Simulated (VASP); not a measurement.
Write the native input for VASP 6.6.1 that does the following.

```yaml
Task: relaxation of cell and atoms
Functional: PBE
Potentials_or_basis: VASP PAW PBE potentials, release 64 (Mg, H)
Cutoff: 600 eV
k_mesh: 4 × 4 × 4
Occupations: gaussian, width 0.1 eV
Spin: no spin polarisation
Dipole_correction: no
Further_INCAR_settings: ALGO = Normal; EDIFF = 1e-06; IBRION = 2; EDIFFG = -0.0325; NSW = 90; ISIF = 3
```

The structure of Mg8H lies in POSCAR:

```
Mg8H
1.0
   -3.6145662947      3.6145662947      3.5136802483
    3.6145662947     -3.6145662947      3.5136802483
    3.6145662947      3.6145662947     -3.5136802483
Mg H
8 1
Direct
    0.0000000000      0.0000000000      0.0000000000
    0.0000000000      0.0000000000      0.5000000000
    0.0000000000      0.5000000000      0.0000000000
    0.0000000000      0.5000000000      0.5000000000
    0.5000000000      0.0000000000      0.0000000000
    0.5000000000      0.0000000000      0.5000000000
    0.5000000000      0.5000000000      0.0000000000
    0.5000000000      0.5000000000      0.5000000000
    0.1250000000      0.2500000000      0.3750000000
```

The input as run:

INCAR

```
SYSTEM = Mg8H
PREC = Accurate ; ENCUT = 600
EDIFF = 1E-6 ; ISMEAR = 0
SIGMA = 0.1 ; LREAL = .False.
LASPH = .True. ; NELM = 60
ALGO = Normal ; ISIF = 3
LWAVE = .False. ; LCHARG = .False.
GGA = PE ; IBRION = 2
NSW = 90 ; EDIFFG = -0.0325
```

KPOINTS

```
Automatic mesh
0
Gamma
  4 4 4
  0 0 0
```

Potentials or basis: VASP PAW PBE potentials, release 64 (Mg, H).

Command:

```sh
$ cat potpaw_PBE.64/Mg/POTCAR potpaw_PBE.64/H/POTCAR > POTCAR
$ mpirun -np 1 vasp_std > vasp.out
```

It gave:

```json
{"Relaxed volume": "20.76 Å³/atom", "Relaxed cell": "a = 6.273 Å, b = 6.273 Å, c = 6.273 Å, α = 105.72°, β = 105.10°, γ = 117.94°", "Space group after relaxing (to 0.05 Å)": "Imm2 (No. 44)", "Energy gained by relaxing": "27.9 meV/atom", "Ionic steps": "31", "Pressure after relaxing": "0.1 GPa", "Largest force after relaxing": "0.012 eV/Å"}
```

Wall time 9.7 min on 1 thread of Intel(R) Xeon(R) 6975P-C (Granite Rapids), with other jobs on the host, peak memory 0.38 GiB.

Refining the calculation:

There is a warning in the output of the VASP run above:

```
Your highest band is occupied at some k-points! Unless you are
performing a calculation for an insulator or semiconductor, without
unoccupied bands, you have included TOO FEW BANDS!! Please increase
the parameter NBANDS in file INCAR to ensure that the highest band
is unoccupied at all k-points. It is always recommended to include
a few unoccupied bands to accelerate the convergence of
molecular-dynamics runs (even for insulators or semiconductors),
since the presence of unoccupied bands improves wavefunction
prediction and helps to suppress 'band-crossings'.
```

With 13 bands the highest one wasn't always empty. A run without an empty band can't tell whether further states should be occupied, and if they should, its results are off.

So the calculation was run again with this line in the INCAR, all else as before:

```
NBANDS = 19
```

The warning no longer appears.

|  | first run | second run |
| --- | --- | --- |
| relaxed volume per atom (Å³) | 20.76 | 20.82 |
| relaxed length of the first cell vector (Å) | 6.273 | 6.279 |

Here the values hardly move, which could only be known by checking.

Both runs used VASP 6.6.1, the later one in a build with local bug fixes. The second took 12 min on one core of an Intel Xeon 6975P-C, on a shared host.
